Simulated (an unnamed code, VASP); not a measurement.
# Pt in two plane-wave programs, part 2 of 2

One calculation is typed for both programs; each brings its own data sets. How far apart do they land? The cell is taken from a series of runs on this material, whose earlier steps may have relaxed, scaled, displaced or heated it; both programs get it as it stands.

VASP 6.6.1 and the unnamed code.

So far: Starting point; VASP: elastic constants, LDA.

## (3) the unnamed code: elastic constants, LDA

Level of this step: the unnamed code beside VASP: Kohn-Sham DFT, plane waves, LDA (unnamed code).

The unnamed code runs on its default PAW (the set named soft_2) files.

The same cell, functional (in two slightly different forms), mesh and smearing now go to the unnamed code, which takes its cutoff from its data sets.

File input.yaml:

```yaml
crystal:
  lattice:
    - [0.0, 1.9432413463, 1.9432413463]
    - [1.9432413463, 0.0, 1.9432413463]
    - [1.9432413463, 1.9432413463, 0.0]
  atoms:
    - { symbol: Pt, position: [0.0, 0.0, 0.0] }
kpoints:
  mp_grid: { grid: [4, 4, 4] }
hamiltonian:
  xc: lda
scf:
  occupations: { method: methfessel_paxton, width: 0.25 }
output:
  forces: true
  stress: true
  eigenvalues: true
elastic:
  mode: relaxed_ion
  stencil: two_point
  amplitude: 0.01
```

Run with:

```
> dft run input.yaml --threads 4 --pin off --max-ram 16384MiB --backend cpu --events-out ev --progress --plain --runs-dir out
```

Numbers of over 12 decimals in the logs are rounded to 6 here.

What it wrote:

```text
Engine: dft, x86_64-unknown-linux-gnu
Pseudopotentials: kind: paw
Pseudopotential: Pt, paw, valence charge 18, recommended cutoff 420 eV (normal), Pt.paw
Functional definition: SPW92
  exchange = slater_x
  correlation = pw_c
Crystal: 1 atoms, lattice volume = 14.676 Å³
Basis set: ecut = 420 eV, 283 PW (Γ)
Bands: 13, of which v1, the nominal top of the filled ones, is band 9 counted from 1 (8 counted from 0)
Symmetry: 48 space group operations
Space group: Fm-3m (ITA 225), of the structure as read, at distance tolerance 2.4e-5 Å
k-points: 8 of 64
Non-local potential: Pt, projectors of the file, l = 0: 3, l = 1: 2, l = 2: 2, l = 3: 1
PAW form: soft (Blöchl's): semilocal exchange-correlation on the pseudo side does not see the compensation charge
PAW frozen core: Pt, regenerated for the run's functional, and the local potential with it (the file was generated under x = pbe(κ = 0.804, μ = 0.219515), c = pbe(β = 0.066725))
PAW one-centre angular grid: Pt, 590 points (default); XC on 64 Gauss nodes
Initial density: superposition of atomic densities (neutral atoms: chi_scale 0, normalization atom), corrected by the library's trained network
Initial wavefunctions: pseudopotential atomic-orbital guess
Functional: x = slater, c = lda
SCF iter   1: F=—  HF=-12245.111432 eV  |F-HF|=—  |Δ(HF+E_count)|=         —  Δρ=1.07e-2  dr2=4.33e-3  ethr=1.77e-3  ⟨swp⟩=4.9  Hψ=522  notcnv=0
preconditioner: auto → none  [insulator: Δε(μ)=0.336 eV  Ē_g=14.852 eV  σ=0.250 eV  W_gap=0.75  n_scr=8 (ndim 8)  ℏωp=30.7 eV  f_vac=0.000  D(μ)=2.63/eV (n_scr^D=58)  ε∞_Penn≈5.3]
SCF iter   2: F=—  HF=-12245.110458 eV  |F-HF|=—  |Δ(HF+E_count)|=   9.74e-4  S|Δr|=    0.00e0  Δρ=4.81e-3  dr2=7.26e-4  ethr=2.41e-5  ⟨swp⟩=1.9  Hψ=193  notcnv=0
SCF iter   3: F=—  HF=-12245.110272 eV  |F-HF|=—  |Δ(HF+E_count)|=   1.86e-4  S|Δr|=    0.00e0  Δρ=1.27e-3  dr2=8.50e-5  ethr=4.03e-6  ⟨swp⟩=2.4  Hψ=173  notcnv=0
SCF iter   4: F=—  HF=-12245.110242 eV  |F-HF|=—  |Δ(HF+E_count)|=   3.00e-5  S|Δr|=    0.00e0  Δρ=1.12e-4  dr2=4.98e-7  ethr=4.72e-7  ⟨swp⟩=2.1  Hψ=139  notcnv=0
SCF iter   5: F=—  HF=-12245.110257 eV  |F-HF|=—  |Δ(HF+E_count)|=   1.49e-5  S|Δr|=    0.00e0  Δρ=2.89e-5  dr2=6.33e-8  ethr=2.76e-9  ⟨swp⟩=2.0  Hψ=173  notcnv=0
SCF iter   6: F=—  HF=-12245.110257 eV  |F-HF|=—  |Δ(HF+E_count)|=   2.78e-8  S|Δr|=    0.00e0  Δρ=6.72e-6  dr2=2.48e-9  ethr=3.52e-10  ⟨swp⟩=2.6  Hψ=173  notcnv=0
SCF iter   7: F=—  HF=-12245.110257 eV  |F-HF|=—  |Δ(HF+E_count)|=   1.12e-9  S|Δr|=    0.00e0  Δρ=2.28e-7  dr2=1.32e-12  ethr=1.38e-11  ⟨swp⟩=2.0  Hψ=177  notcnv=0
SCF iter   8: F=-12245.110257 eV  HF=-12245.110257 eV  |F-HF|=3.64e-12  |Δ(HF+E_count)|=  1.82e-12  S|Δr|=    0.00e0  Δρ=2.51e-8  dr2=3.11e-14  ethr=1.00e-12  ⟨swp⟩=4.0  Hψ=347  notcnv=0
SCF 1 converged in 8 iterations: F = -12245.110257 eV  dr2 = 3.11e-14
  greatest PAW one-centre occupation: 1.000 electrons in one spin orbital (limit 2), on the Pt atom at site 0 (counted from 0), in its partial waves of l = 0
Crystal: 1 atoms, lattice volume = 14.529 Å³
Symmetry: 16 space group operations
k-points: 13 of 64
Initial density: handed on by an earlier stage of this run
Initial wavefunctions: those handed on with the density
iter 1 solved again at ethr=1.13e-6 eV; its pass at ethr=3.10e-3 eV (dr2=2.04e-4 eV) is discarded
SCF iter   1: F=—  HF=-12245.108722 eV  |F-HF|=—  |Δ(HF+E_count)|=         —  Δρ=2.74e-3  dr2=1.92e-4  ethr=1.13e-6  ⟨swp⟩=2.1  Hψ=1163  notcnv=0
preconditioner: auto → none  [insulator: Δε(μ)=0.254 eV  Ē_g=14.976 eV  σ=0.250 eV  W_gap=0.66  n_scr=8 (ndim 8)  ℏωp=30.8 eV  f_vac=0.000  D(μ)=2.69/eV (n_scr^D=58)  ε∞_Penn≈5.2]
[...]
SCF 2 converged in 8 iterations: F = -12245.108671 eV  dr2 = 1.34e-15
Crystal: 1 atoms, lattice volume = 14.823 Å³
[...]
preconditioner: auto → none  [insulator: Δε(μ)=0.264 eV  Ē_g=14.747 eV  σ=0.250 eV  W_gap=0.70  n_scr=8 (ndim 8)  ℏωp=30.5 eV  f_vac=0.000  D(μ)=2.76/eV (n_scr^D=58)  ε∞_Penn≈5.3]
[...]
SCF 3 converged in 7 iterations: F = -12245.108730 eV  dr2 = 6.20e-15
Symmetry: 8 space group operations
k-points: 18 of 64
[...]
preconditioner: auto → none  [insulator: Δε(μ)=0.291 eV  Ē_g=14.862 eV  σ=0.250 eV  W_gap=0.66  n_scr=8 (ndim 8)  ℏωp=30.7 eV  f_vac=0.000  D(μ)=2.64/eV (n_scr^D=58)  ε∞_Penn≈5.3]
[...]
SCF iter   7: F=—  HF=-12245.110446 eV  |F-HF|=—  |Δ(HF+E_count)|=    0.00e0  S|Δr|=    0.00e0  Δρ=1.30e-7  dr2=2.93e-13  ethr=2.77e-14 (applied; sched 1.00e-12)  ⟨swp⟩=2.4  Hψ=395  notcnv=0
SCF iter   8: F=-12245.110446 eV  HF=-12245.110446 eV  |F-HF|=0.00e0  |Δ(HF+E_count)|=  7.28e-12  S|Δr|=    0.00e0  Δρ=1.53e-8  dr2=6.79e-15  ethr=1.00e-12  ⟨swp⟩=3.8  Hψ=675  notcnv=0
SCF 4 converged in 8 iterations: F = -12245.110446 eV  dr2 = 6.79e-15
iter 1 solved again at ethr=4.69e-9 eV; its pass at ethr=3.10e-3 eV (dr2=8.45e-7 eV) is discarded
SCF iter   1: F=—  HF=-12245.110446 eV  |F-HF|=—  |Δ(HF+E_count)|=         —  Δρ=1.35e-4  dr2=8.53e-7  ethr=4.69e-9  ⟨swp⟩=2.3  Hψ=1466  notcnv=0
preconditioner: auto → none  [insulator: Δε(μ)=0.292 eV  Ē_g=14.862 eV  σ=0.250 eV  W_gap=0.68  n_scr=8 (ndim 8)  ℏωp=30.7 eV  f_vac=0.000  D(μ)=2.67/eV (n_scr^D=58)  ε∞_Penn≈5.3]
SCF iter   2: F=—  HF=-12245.110446 eV  |F-HF|=—  |Δ(HF+E_count)|=   1.75e-7  S|Δr|=    0.00e0  Δρ=5.06e-5  dr2=7.12e-8  ethr=4.69e-9  ⟨swp⟩=2.4  Hψ=383  notcnv=0
SCF iter   3: F=—  HF=-12245.110446 eV  |F-HF|=—  |Δ(HF+E_count)|=   2.45e-8  S|Δr|=    0.00e0  Δρ=1.28e-5  dr2=4.66e-9  ethr=3.96e-10  ⟨swp⟩=2.5  Hψ=367  notcnv=0
SCF iter   4: F=—  HF=-12245.110446 eV  |F-HF|=—  |Δ(HF+E_count)|=   2.38e-9  S|Δr|=    0.00e0  Δρ=4.64e-6  dr2=2.74e-10  ethr=2.59e-11  ⟨swp⟩=2.2  Hψ=333  notcnv=0
SCF iter   5: F=—  HF=-12245.110446 eV  |F-HF|=—  |Δ(HF+E_count)|=  6.48e-10  S|Δr|=    0.00e0  Δρ=3.43e-7  dr2=1.71e-12  ethr=1.52e-12  ⟨swp⟩=1.2  Hψ=252  notcnv=0
SCF iter   6: F=—  HF=-12245.110446 eV  |F-HF|=—  |Δ(HF+E_count)|=  3.64e-12  S|Δr|=    0.00e0  Δρ=6.09e-8  dr2=1.58e-13  ethr=1.00e-12  ⟨swp⟩=4.0  Hψ=797  notcnv=0
SCF iter   7: F=-12245.110446 eV  HF=-12245.110446 eV  |F-HF|=7.28e-12  |Δ(HF+E_count)|=  7.28e-12  S|Δr|=    0.00e0  Δρ=6.24e-9  dr2=1.15e-15  ethr=1.00e-12  ⟨swp⟩=4.0  Hψ=701  notcnv=0
SCF 5 converged in 7 iterations: F = -12245.110446 eV  dr2 = 1.15e-15
SCF converged after 8 iterations
Stability not checked: this state was not tested for a lower state beside it, because cold or Methfessel-Paxton smearing, or corrected tetrahedra, fill the levels in a way that the test cannot read (fill_not_monotonic; see scf.lower_state_search)
Free energy (F): -12245.110257 eV
Harris-Foulkes:  -12245.110257 eV  (|F-HF|=3.64e-12)
Internal energy: -12245.096767 eV  (E = F + TS)
E sigma→0 (E₀):  -12245.106884 eV
Entropy (-TS):   -0.013490 eV (-13.490 meV/atom)
Fermi energy:    24.162622 eV
--- Per-component energies (eV) ---
  E_band       = -122.330791
  E_kinetic    = 639.571059
  E_local      = -1432.487258  (includes V_loc(G=0)·N_el)
  E_nonlocal   = 206.935339
  E_hartree    = 531.081954
  E_xc         = -261.006501
  E_vxc        = -303.545468  (∫ρ·V_xc dr)
  E_paw        = -9177.731924  (= ΣΔE_a)
  E_vpaw       = -294.968539  (= ΣTr[D̂ρ^β])
  E_aug_tail   = 0.000162  (compensation charges beyond the density's cutoff)
  E_ewald      = -2751.923467
  E_core_change = 0.463869  (= ΣΔE_core)
  E_smearing   = -0.013490  (= −TS)
  E_closure    = 0.000000  (closes the sum)
  Σ components = -12245.110257   (vs F -12245.110257, Δ=0.00e0)
--- Forces (eV/Å), atoms counted from 1 ---
  atom   1  Pt     0.00000000     0.00000000     0.00000000
  max |Σ_I F_I| component: 1.89e-31 eV/Å
--- Stress (GPa, compression-positive) ---
        0.012344      -0.000000       0.000000
        0.000000       0.012344      -0.000000
        0.000000      -0.000000       0.012344
  P = ⅓ Tr σ = 0.0123 GPa (0.123 kbar)
--- Band table (eV; the first three rows and the last of 8) ---
  k-point 0: bands = [... 5 lower, 19.8982, 19.8982, 19.8982, 22.2159, 22.2159, 38.4321, 43.5078, 43.5078]
  k-point 1: bands = [... 5 lower, 19.5332, 20.3013, 20.3013, 22.3863, 22.3863, 37.3228, 40.3012, 46.7287]
  k-point 2: bands = [... 5 lower, 19.8529, 19.8529, 23.2782, 23.9589, 23.9589, 29.8856, 38.0320, 42.9464]
  k-point 7: bands = [... 5 lower, 19.1010, 19.1010, 21.8009, 24.4219, 31.1059, 32.2826, 32.2826, 36.2236]
--- Elastic constants: 2 strain directions × 2 members + reference (group order 48) ---
  dense FFT box of the reference and of every strained cell: 20×20×20
  strains applied: 11, 23; error gains: componentwise 1.00 (the most a stress slope's error grows in a printed constant), spectral 1.73 (1 for all six strains in a standard setting)
  C = ∂σ_k/∂η_j (tension-positive GPa; Voigt order 11 22 33 23 13 12):
       349.045    303.507    303.507      0.000      0.000     -0.000
       303.507    349.045    303.507     -0.000      0.000      0.000
       303.507    303.507    349.045     -0.000     -0.000      0.000
         0.000      0.000      0.000    -32.505      0.000      0.000
         0.000      0.000     -0.000      0.000    -32.505     -0.000
        -0.000      0.000      0.000      0.000      0.000    -32.505
  reference stress σ⁰ (GPa):     -0.012     -0.012     -0.012      0.000     -0.000      0.000
  C* (energy form; C + prestress term) asymmetry max|C*_kj − C*_jk| = 5.684e-14 GPa — a small one proves nothing (zero by symmetry where the batch's group is 432, −43m or m−3m); a large one is finite-difference/SCF noise where every solve meets its electron count
  moduli (Voigt/Reuss/Hill, GPa): K = 318.69/318.69/318.69   G = -10.40/-1122.13/-566.26   E = -4166.61   ν = 2.679
  mechanically stable: NO (min eigenvalue of sym C = -32.50 GPa)
  strain η (Voigt 11):  stress-route row diagonal C_11 = 349.04 GPa, energy-path curvature d²(F+E_count+ΔE)/dδ²/Ω₀ = 350.23 GPa
         δ    σ_11 (GPa)             F (eV)   n_scf  n_hpsi   n_pw
    -1.000e-2      -3.5458      -12245.1086706       8    3200    294   relax 0 steps, max|allowed force component| 0.00e0 eV/Å
     1.000e-2       3.4351      -12245.1087303       7    2943    302   relax 0 steps, max|allowed force component| 0.00e0 eV/Å
  strain η (Voigt 23):  stress-route row diagonal C_44 = -32.50 GPa, energy-path curvature d²(F+E_count+ΔE)/dδ²/Ω₀ = -33.16 GPa
         δ    σ_23 (GPa)             F (eV)   n_scf  n_hpsi   n_pw
    -1.000e-2       0.3250      -12245.1104463       8    4366    302   relax 0 steps, max|allowed force component| 0.00e0 eV/Å
     1.000e-2      -0.3250      -12245.1104463       7    4515    302   relax 0 steps, max|allowed force component| 0.00e0 eV/Å
```

Wall time 0.66 s (4 threads of Intel Xeon Platinum 8488C (Sapphire Rapids), shared host); peak memory 0.32 GiB.

Reading the cycles: dr2 is the Hartree energy of the density residual (eV), the measure of convergence; HF is the Harris–Foulkes estimate of the energy, which meets the free energy F at convergence.

## (4) Differences

Known differences besides the potentials themselves: the two LDA forms differ slightly; the data sets hold 18 valence electrons in the unnamed code (on its default PAW (the set named soft_2) files) and 10 in VASP; the cutoff is 420 eV in the unnamed code and 500 eV in VASP; VASP's log shows a relativistic correction to its local exchange, the unnamed code's none; VASP takes each elastic constant from one size of strain, the unnamed code from those that its log lists. Total energies have different zeros and are not compared.

Compared:

```
 quantity  unnamed  VASP  difference
C11 (GPa)   349.0  350.0     -0.26 %
C22 (GPa)   349.0  350.0     -0.26 %
C33 (GPa)   349.0  350.0     -0.26 %
C12 (GPa)   303.5  308.0     -1.47 %
C13 (GPa)   303.5  308.0     -1.47 %
C23 (GPa)   303.5  308.0     -1.47 %
C44 (GPa)   -32.5  -21.9    +48.42 %
C55 (GPa)   -32.5  -21.9    +48.42 %
C66 (GPa)   -32.5  -21.9    +48.42 %
```

## (5) Results

```yaml
difference_in_c44_elastic_constants_lda: 48 %
```

**Reading.** The difference in C44 is 48 % (elastic constants, LDA), beyond the 5 % picked in this series as the mark of a large difference. The data sets hold unlike numbers of valence electrons (18 in the unnamed code and 10 in VASP), so part of the differences may come from the potentials. Such differences can come from data sets, numerical settings and the points named under the comparisons, not from the functional's error against experiment.

## A fault in the set-up: too coarse a k mesh for elastic constants

The input and log of the run discussed here aren't shown above.

The elastic constants of VASP's elastic run of Pt at LDA come from a 4×4×4 mesh. They are small differences of stresses, which magnify any error of sampling. Where there is no gap, a strain also moves states across the Fermi level, and with few k points each crossing weighs heavily, so the shear constants above all can be far off. VASP doesn't warn of that. The tensor has a negative eigenvalue, which would make the crystal mechanically unstable.

Below, "first run" is VASP's elastic run of Pt at LDA. The reruns have denser meshes. The cell needs mending first: a single point on a 20×20×20 mesh shows a stress of up to 2.5 GPa on it. It is relaxed there (ISIF = 3; 2 runs), which takes its volume from 14.68 to 14.80 Å³ an atom, and the series runs on that cell. The relaxation frees the cell's shape and the atoms too, within their symmetry. So the new constants are those of the relaxed structure (space group No. 225), which lies 0.001 eV an atom below the first run's on that mesh, and needn't be the material's lowest. Changes from the first run's INCAR to the rerun's:

```diff
-KPAR = 2
+KPAR = 4
```

The rerun's KPOINTS:

```
Automatic mesh
0
Gamma
24 24 24
0 0 0
```

KPAR sets how the ranks divide the work, and VASP may round the number of bands up to suit it. The runs side by side:

| run | k mesh | volume (Å³/atom) | C11 (GPa) | C12 (GPa) | C44 (GPa) |
| --- | --- | --- | --- | --- | --- |
| first run | 4×4×4 | 14.68 | 350.0 | 308.0 | -21.9 |
| the same again | 4×4×4 | 14.68 | 350.0 | 308.0 | -21.9 |
| test | 14×14×14 | 14.80 | 383.7 | 267.8 | 88.8 |
| test | 20×20×20 | 14.80 | 377.8 | 270.3 | 83.4 |
| rerun | 24×24×24 | 14.80 | 381.0 | 269.0 | 86.3 |

The last three rows agree within 6.0 GPa, so the tabulated values have converged to about that. The first run was on 2 MPI ranks of AMD EPYC 9R45 (Zen 5), shared host. The later ones used another build of VASP 6.6.1, on AMD EPYC (Zen 3 and Zen 4) in virtual machines on shared hosts.

C11 goes from 350.0 to 381.0 GPa (+8.9 %), C12 goes from 308.0 to 269.0 GPa (-12.7 %) and C44 goes from -21.9 to 86.3 GPa. The rerun's tensor is that of a stable crystal, so the instability came from the set-up. The first constants and cell are no properties of Pt. The unnamed code's run of that pair had the same setting and wasn't repeated, so the pair only shows how the two programs differ on such a set-up.

[Lines on the potential files, build, host, timing and source positions are cut from VASP's logs without a mark.]

[Logs are printed without paths, hosts, clocks, repeated set-up lines and the standing remarks that a program may print on its own settings, such as how far it seeks lower states.]

[Hosts, paths, dates, database ids (printed as entryN), source tags and the programs' standing remarks are cut or masked in the printed files.]

[VASP runs that did not converge can be left out without a line of their own.]
